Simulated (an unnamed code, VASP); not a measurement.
# Ta2Al (Ta-Al-Ta stack, (111) layers): VASP beside the unnamed code, part 2 of 2

One calculation is typed for both programs; each brings its own data sets. How far apart do they land? Of the first pair: The structure shown is the start of the unnamed-code relaxation below; VASP solves that cell, so the two are compared at the walk's first step.

VASP 6.6.1 and the unnamed code.

So far. Step 3 (VASP: single point, PBEsol, start cell, pair 1): The run ends at a pressure of -1.56 GPa, with forces up to 0.027 eV/Å.

## Step 6: VASP: single point, PBEsol, relaxed cell, pair 2

Level of this step: PBEsol; plane waves and PAW (Ta_pv, Al) (VASP).

The same cell, functional, mesh and smearing now go to VASP, with its own data sets.

File INCAR:

```
SYSTEM = Ta2Al
PREC = Accurate
ENCUT = 400
EDIFF = 1E-06
NELM = 120
ISMEAR = 0
SIGMA = 0.1
LREAL = .FALSE.
ALGO = Normal
GGA = PS
NBANDS = 18
LASPH = .TRUE.
LORBIT = 11
LWAVE = .FALSE.
LCHARG = .FALSE.
ISIF = 2
LDIPOL = .TRUE.
IDIPOL = 3
DIPOL = 0.5 0.5 0.236
LVHAR = .TRUE.
GGA_COMPAT = .FALSE.
NELMDL = -8
KPAR = 2
```

File POSCAR:

```
Ta2Al
1.0
    2.7925600682      0.0000000000      0.0000000000
   -1.3962800341      2.4184279607      0.0000000000
    0.0000000000      0.0000000000     33.1530758754
Ta Al
2 1
Direct
    1.0000000000      0.0000000000      0.1650497186
    0.6666666666      0.3333333334      0.3078035412
    0.3333333333      0.6666666667      0.2364266299
```

File KPOINTS:

```
Automatic mesh
0
Gamma
12 12 1
0 0 0
```

PAW data sets: Ta_pv and Al (PBE family, release 64).

The run is started by

```
mpirun -np 2 vasp_std
```

Numbers of over 12 decimals in the logs are rounded to 6 here.

The log of the run:

```text
[banner, memory and clock lines left out]
running    2 mpi-ranks, on    1 nodes
[...]
[... a notice as in an earlier step ...]

 LDA part: xc-table for (Slater+PW92), standard interpolation
 POSCAR, INCAR and KPOINTS ok, starting setup
[...]
entering main loop
       N       E                     dE             d eps       ncg     rms          rms(c)
DAV:   1     0.113532915497E+03    0.11353E+03   -0.11940E+04   908   0.857E+02
DAV:   2    -0.226807796044E+02   -0.13621E+03   -0.13493E+03   952   0.223E+02
DAV:   3    -0.283221283113E+02   -0.56413E+01   -0.55135E+01   924   0.417E+01
DAV:   4    -0.284582891778E+02   -0.13616E+00   -0.13516E+00  1062   0.571E+00
[...]
DAV:  23    -0.266015671771E+02   -0.51015E-05   -0.21863E-07   470   0.151E-03    0.246E-04
DAV:  24    -0.266015689693E+02   -0.17922E-05   -0.37640E-08   394   0.869E-04    0.318E-04
DAV:  25    -0.266015695714E+02   -0.60212E-06   -0.15355E-08   390   0.508E-04
   1 F= -.26601570E+02 E0= -.26590433E+02  d E =-.222732E-01
```

Parts of OUTCAR (step 6):

```text
  Total        0.0373230      0.0373230     -0.0008342      0.0000000      0.0000000     -0.0000000
  in kB        0.2670712      0.2670712     -0.0059692      0.0000000      0.0000000     -0.0000000
  external PRESSURE =       0.1760577 kB  Pullay stress =       0.0000000 kB

 POSITION                                       TOTAL-FORCE (eV/Angst)
 -----------------------------------------------------------------------------------
      0.00000      0.00000      5.47191        -0.000000      0.000000     -0.006327
      1.39628      0.80614     10.20463         0.000000      0.000000      0.006327
     -0.00000      1.61229      7.83827        -0.000000     -0.000000      0.000000
 -----------------------------------------------------------------------------------
    total drift:                                0.000000     -0.000000      0.000184

  FREE ENERGIE OF THE ION-ELECTRON SYSTEM (eV)
  ---------------------------------------------------
  free  energy   TOTEN  =       -26.6015695714 eV

  energy  without entropy=      -26.5792963607  energy(sigma->0) =      -26.59043297

[... 1 part as in an earlier step ...]

[... 2 further parts left out ...]
[key lines of the parts left out:]
E-fermi :  -2.8702
```

The run ends at a pressure of 0.02 GPa, with forces up to 0.0063 eV/Å.

## Step 7: Comparison

What differs besides the data sets and the points named for the pairs above, as far as they apply: the data sets hold 29 valence electrons in the unnamed code (on its default PAW (the set named soft_2) files) and 25 in VASP. Total energies have different zeros and are not compared.

The largest component of a force difference here is 6 meV/Å. Where the cell holds vacuum, a pressure given here is an average over it and none of the material.

## Step 8: unnamed code: relaxation, PBEsol

This run makes the geometry at which the two programs are then compared.

The structure compared here is the end of the unnamed-code relaxation.

File input.yaml:

```yaml
crystal:
  lattice:
    - [2.7925600682, 0.0, 0.0]
    - [-1.3962800341, 2.4184279607, 0.0]
    - [0.0, 0.0, 33.1530758754]
  atoms:
    - { symbol: Ta, position: [0.0, 0.0, 0.1650497186] }
    - { symbol: Al, position: [0.3333333333, 0.6666666667, 0.2364266299] }
    - { symbol: Ta, position: [0.6666666667, 0.3333333333, 0.3078035412] }
  periodic: [true, true, false]
kpoints:
  mp_grid: { grid: [12, 12, 1] }
hamiltonian:
  xc: pbesol
scf:
  occupations: { method: methfessel_paxton, width: 0.2 }
output:
  forces: true
  stress: true
  eigenvalues: true
  write_density: true
  write_potential: true
  elf: true
  volumetric_format: npy
relax:
  adjacent_minimum: "off"
  f_tol: 0.001
  max_steps: 60
  cell: { stress_2d_tol: 0.002 }
```

The run is started by

```
dft run input.yaml --threads 4 --pin off --max-ram 16384MiB --backend cpu --events-out ev --progress --plain --runs-dir out
```

The log of the run:

```text
[...]
Crystal: 3 atoms, lattice volume = 223.903 Å³
Basis set: ecut = 420 eV, 4431 PW (Γ), exchange–correlation on 40×40×450 points (8 copies of the dense FFT grid, shifted against one another)
Bands: 19, of which v1, the nominal top of the filled ones, is band 15 counted from 1 (14 counted from 0)
Symmetry: 12 space group operations
[...]
k-points: 19 of 144
[...]
--- Relaxed structure (4 steps of the walk, 3 accepted, 1 SCFs on fresh bases) ---
[...]
cell:  # Å, volume = 223.8232 Å³
    - [2.792064, 0.0, 0]
    - [-1.396032, 2.417998, 0]
    - [0, 0, 33.1530758754]
  atoms:
    - { symbol: Ta, position: [0, 0, 0.165034] }
    - { symbol: Al, position: [0.333333, 0.666667, 0.2364266299] }
    - { symbol: Ta, position: [0.666667, 0.333333, 0.307819] }
[key lines of the parts left out:]
SCF converged after 8 iterations
Free energy (F): -20134.930415 eV
Fermi energy:    -5.686747 eV
P = ½ c Tr σ = -0.0002 N/m
```

Wall time 11 s (4 threads of Arm Neoverse V1, shared host); peak memory 0.55 GiB.

## Step 9: VASP: single point, PBEsol, relaxed cell, pair 3

The same cell, functional, mesh and smearing now go to VASP, with its own data sets.

Changes to INCAR since step 6:

```diff
@@ -5,4 +5,4 @@
 NELM = 120
-ISMEAR = 0
-SIGMA = 0.1
+ISMEAR = 1
+SIGMA = 0.2
 LREAL = .FALSE.
```

File POSCAR:

```
Ta2Al
1.0
    2.7920637425      0.0000000000      0.0000000000
   -1.3960318712      2.4179981300      0.0000000000
    0.0000000000      0.0000000000     33.1530758754
Ta Al
2 1
Direct
    1.0000000000      0.0000000000      0.1650339095
    0.6666666666      0.3333333334      0.3078193503
    0.3333333333      0.6666666667      0.2364266299
```

KPOINTS is that of step 6.

The run is started by

```
mpirun -np 2 vasp_std
```

The log of the run:

```text
[... set-up lines as in an earlier step ...]
 entering main loop
       N       E                     dE             d eps       ncg     rms          rms(c)
DAV:   1     0.114433389388E+03    0.11443E+03   -0.11856E+04   900   0.857E+02
DAV:   2    -0.226037209979E+02   -0.13704E+03   -0.13583E+03   948   0.225E+02
DAV:   3    -0.282848292388E+02   -0.56811E+01   -0.55329E+01   930   0.423E+01
DAV:   4    -0.284490790617E+02   -0.16425E+00   -0.16159E+00  1078   0.600E+00
[...]
DAV:  23    -0.265898920398E+02   -0.59008E-05   -0.21478E-07   458   0.198E-03    0.281E-04
DAV:  24    -0.265898938188E+02   -0.17790E-05   -0.45173E-08   390   0.940E-04    0.177E-04
DAV:  25    -0.265898947306E+02   -0.91177E-06   -0.24440E-08   384   0.580E-04
   1 F= -.26589895E+02 E0= -.26589082E+02  d E =-.243744E-02
```

OUTCAR, selected parts (step 9):

```text
  Total        0.0381428      0.0381428     -0.0009963      0.0000000      0.0000000      0.0000000
  in kB        0.2730346      0.2730346     -0.0071314      0.0000000      0.0000000      0.0000000
  external PRESSURE =       0.1796459 kB  Pullay stress =       0.0000000 kB

 POSITION                                       TOTAL-FORCE (eV/Angst)
 -----------------------------------------------------------------------------------
      0.00000      0.00000      5.47138        -0.000000      0.000000     -0.006309
      1.39603      0.80600     10.20516         0.000000     -0.000000      0.006309
     -0.00000      1.61200      7.83827         0.000000      0.000000      0.000000
 -----------------------------------------------------------------------------------
    total drift:                                0.000000     -0.000000      0.000182

  FREE ENERGIE OF THE ION-ELECTRON SYSTEM (eV)
  ---------------------------------------------------
  free  energy   TOTEN  =       -26.5898947306 eV

  energy  without entropy=      -26.5874572879  energy(sigma->0) =      -26.58908225

[... 1 part as in an earlier step ...]

[... 2 further parts left out ...]
[key lines of the parts left out:]
E-fermi :  -2.8612
```

The run ends at a pressure of 0.02 GPa, with forces up to 0.0063 eV/Å.

## Step 10: Differences

What differs besides the data sets and the points named for the pairs above, as far as they apply: the data sets hold 29 valence electrons in the unnamed code (on its default PAW (the set named soft_2) files) and 25 in VASP. Total energies have different zeros and are not compared.

The largest component of a force difference here is 6 meV/Å. Where the cell holds vacuum, a pressure given here is an average over it and none of the material.

## Step 11: What came out

| Property | Result |
| --- | --- |
| r.m.s. force difference (single point, PBEsol, start cell, pair 1) | 2.3 meV/Å |
| r.m.s. force difference (single point, PBEsol, relaxed cell, pair 2) | 3.0 meV/Å |
| r.m.s. force difference (single point, PBEsol, relaxed cell, pair 3) | 3.0 meV/Å |

The r.m.s. force difference is 3.0 meV/Å (single point, PBEsol, relaxed cell, pair 2), within the 12 meV/Å picked in this series as the mark of a large difference. The data sets hold unlike numbers of valence electrons (29 in the unnamed code and 25 in VASP), so part of the differences may come from the potentials. Such differences can come from data sets, numerical settings and the points named under the comparisons, not from the functional's error against experiment.

[Lines on the potential files, build, host, timing and source positions are cut from VASP's logs without a mark.]

[Logs are printed without paths, hosts, clocks, repeated set-up lines and the standing remarks that a program may print on its own settings, such as how far it seeks lower states.]

[Hosts, paths, dates, database ids (printed as entryN), source tags and the programs' standing remarks are cut or masked in the printed files.]
